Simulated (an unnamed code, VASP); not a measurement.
# Cross-check of SiTe2 between VASP and the unnamed code, part 2 of 2

One calculation is typed for both programs; each brings its own data sets. How far apart do they land? The structure shown is the start of the unnamed-code relaxation below; VASP solves that cell, so the two are compared at the walk's first step.

VASP 6.6.1 and the unnamed code.

So far. Step 3 (VASP: single point, PBEsol, start cell, pair 1): The run ends at a pressure of -0.42 GPa, with forces up to 0.22 eV/Å.

## Step 6: unnamed code: relaxation, PBEsol

Level of this step: the unnamed code beside VASP: Kohn-Sham DFT, plane waves, PBEsol (unnamed code).

The two programs are compared at the cell with which this relaxation starts, whose forces are those of its first step.

The structure compared here is the start of the unnamed-code relaxation; VASP solves that cell, so the two are compared at the walk's first step.

input.yaml reads:

```yaml
crystal:
  lattice:
    - [3.5008321839, 0.0, 0.0]
    - [-1.750416092, 3.0318096057, 0.0]
    - [0.0, 0.0, 31.0]
  atoms:
    - { symbol: Si, position: [0.3333333333, 0.6666666667, 0.3225806452] }
    - { symbol: Te, position: [0.6666666667, 0.3333333333, 0.3841251683] }
    - { symbol: Te, position: [0.6666666667, 0.3333333333, 0.261036122] }
  periodic: [true, true, false]
kpoints:
  mp_grid: { grid: [18, 18, 1] }
hamiltonian:
  xc: pbesol
scf:
  occupations: { method: methfessel_paxton, width: 0.2 }
output:
  forces: true
  stress: true
  eigenvalues: true
  write_density: true
  write_potential: true
  elf: true
  volumetric_format: npy
relax:
  adjacent_minimum: "off"
  f_tol: 0.001
  max_steps: 60
  cell: { stress_2d_tol: 0.002 }
```

On the command line:

```console
$ dft run input.yaml --threads 4 --pin off --max-ram 14336MiB --backend cpu --events-out ev --progress --plain --runs-dir out
```

Some long numbers in the logs are rounded to 6 decimals here.

Output:

```text
[...]
Crystal: 3 atoms, lattice volume = 329.030 Å³
Basis set: ecut = 420 eV, 6409 PW (Γ), exchange–correlation on 48×48×432 points (8 copies of the dense FFT grid, shifted against one another)
Bands: 22, of which v1, the nominal top of the filled ones, is band 18 counted from 1 (17 counted from 0)
Symmetry: 12 space group operations
[...]
° read free of the cell's end (the report's vacuum.weakly_bound_levels)
--- Relaxed structure (5 steps of the walk, 4 accepted, 1 SCFs on fresh bases) ---
[...]
cell:  # Å, volume = 330.6627 Å³
    - [3.509509, 2.8939016411620786e-11, 0]
    - [-1.754755, 3.039324, 0]
    - [0, 0, 31.0]
  atoms:
    - { symbol: Si, position: [0.333333, 0.666667, 0.322581] }
    - { symbol: Te, position: [0.666667, 0.333333, 0.383736] }
    - { symbol: Te, position: [0.666667, 0.333333, 0.261425] }
[key lines of the parts left out:]
SCF converged after 8 iterations
Free energy (F): -14423.718071 eV
Fermi energy:    -4.780324 eV
P = ½ c Tr σ = 0.0007 N/m
```

It took 24 s on 4 threads of Intel Xeon 6975P-C (Granite Rapids), shared host; peak memory 0.81 GiB.

## Step 7: VASP: single point, PBEsol, start cell, pair 2

The same cell, functional, mesh and smearing now go to VASP, with its own data sets.

INCAR reads:

```
SYSTEM = SiTe2
PREC = Accurate
ENCUT = 400
EDIFF = 1E-06
NELM = 120
ISMEAR = 1
SIGMA = 0.2
LREAL = .FALSE.
ALGO = Normal
GGA = PS
NBANDS = 14
LORBIT = 11
LWAVE = .FALSE.
LCHARG = .FALSE.
ISIF = 2
LDIPOL = .TRUE.
IDIPOL = 3
DIPOL = 0.5 0.5 0.323
LVHAR = .TRUE.
LASPH = .TRUE.
GGA_COMPAT = .FALSE.
NELMDL = -8
KPAR = 2
```

POSCAR reads:

```
SiTe2
1.0
    3.5008320000      0.0000000000      0.0000000000
   -1.7504160000      3.0318100000      0.0000000000
    0.0000000000      0.0000000000     31.0000000000
Si Te
1 2
Direct
    0.3333332234      0.6666664468      0.3225806452
    0.6666666117      0.3333332234      0.3841251613
    0.6666666117      0.3333332234      0.2610361290
```

KPOINTS reads:

```
Automatic mesh
0
Gamma
18 18 1
0 0 0
```

PAW data sets: Si and Te (PBE family, release 64).

On the command line:

```console
$ mpirun -np 2 vasp_std
```

Output:

```text
[banner, memory and clock lines left out]
running    2 mpi-ranks, on    1 nodes
[...]
[... a notice as in an earlier step ...]

 LDA part: xc-table for (Slater+PW92), standard interpolation
 POSCAR, INCAR and KPOINTS ok, starting setup
[...]
entering main loop
       N       E                     dE             d eps       ncg     rms          rms(c)
DAV:   1     0.951256749710E+02    0.95126E+02   -0.39584E+03  1036   0.624E+02
DAV:   2    -0.343156558841E+01   -0.98557E+02   -0.90793E+02  1702   0.122E+02
DAV:   3    -0.118849012141E+02   -0.84533E+01   -0.83627E+01  1394   0.435E+01
DAV:   4    -0.121120924041E+02   -0.22719E+00   -0.22668E+00  1472   0.895E+00
[...]
DAV:  22    -0.119940371167E+02   -0.17503E-05   -0.40007E-08  1074   0.570E-04    0.258E-04
DAV:  23    -0.119940396727E+02   -0.25559E-05   -0.54699E-08   956   0.653E-04    0.159E-04
DAV:  24    -0.119940399927E+02   -0.32002E-06   -0.43926E-09   980   0.249E-04
   1 F= -.11994040E+02 E0= -.11994722E+02  d E =0.204582E-02
```

From OUTCAR (step 7):

```text
  Total        0.1394561      0.1394562     -0.2212006      0.0000000      0.0000000      0.0000000
  in kB        0.6790680      0.6790683     -1.0771148      0.0000000      0.0000000      0.0000000
  external PRESSURE =       0.0936738 kB  Pullay stress =       0.0000000 kB

 POSITION                                       TOTAL-FORCE (eV/Angst)
 -----------------------------------------------------------------------------------
     -0.00000      2.02121     10.00000        -0.000000      0.000000     -0.000000
      1.75042      1.01060     11.90788         0.000000      0.000000     -0.055026
      1.75042      1.01060      8.09212         0.000000     -0.000000      0.055026
 -----------------------------------------------------------------------------------
    total drift:                                0.000000      0.000241      0.000034

  FREE ENERGIE OF THE ION-ELECTRON SYSTEM (eV)
  ---------------------------------------------------
  free  energy   TOTEN  =       -11.9940399927 eV

  energy  without entropy=      -11.9960858149  energy(sigma->0) =      -11.99472193

[... 3 further parts left out ...]
[key lines of the parts left out:]
E-fermi :  -1.9698
```

The run ends at a pressure of 0.01 GPa, with forces up to 0.055 eV/Å.

## Step 8: Side by side

What differs besides the data sets and the points named for the pairs above, as far as they apply: the data sets hold 36 valence electrons in the unnamed code (on its default PAW (the set named soft_2) files) and 16 in VASP; the cutoff is 420 eV in the unnamed code and 400 eV in VASP. Total energies have different zeros and are not compared.

Forces (eV/Å; atoms numbered as in POSCAR):

```
atom       unnamed x, y, z          VASP x, y, z
 Si1   0.000, 0.000, 0.000   0.000, 0.000, 0.000
 Te2  0.000, 0.000, -0.079  0.000, 0.000, -0.055
 Te3   0.000, 0.000, 0.079   0.000, 0.000, 0.055
```

The forces differ by 12 meV/Å r.m.s., which is 44.4 % of the r.m.s. force of 0.026 eV/Å (both taken over all components). With vacuum in the cell, a pressure given here is an average over mostly empty space and none of the material.

## Step 9: Results

```yaml
r_m_s_force_difference_single_point_pbesol_start_cell_pair_1: 12 meV/Å
r_m_s_force_difference_single_point_pbesol_start_cell_pair_2: 12 meV/Å
```

What this shows: The r.m.s. force difference is 12 meV/Å (single point, PBEsol, start cell, pair 1), at about the 12 meV/Å picked in this series as the mark of a large difference. The data sets hold unlike numbers of valence electrons (36 in the unnamed code and 16 in VASP), so part of the differences comes from the potentials. For single point, PBEsol, start cell, pair 1, no further run moves any of the tabulated differences by more than a quarter of its size. 3 further runs of this series are not shown here. How closely two codes agree says nothing of how well the functional describes the real material.

[Lines on the potential files, build, host, timing and source positions are cut from VASP's logs without a mark.]

[Logs are printed without paths, hosts, clocks, repeated set-up lines and the standing remarks that a program may print on its own settings, such as how far it seeks lower states.]

[Hosts, paths, dates, database ids (printed as entryN), source tags and the programs' standing remarks are cut or masked in the printed files.]
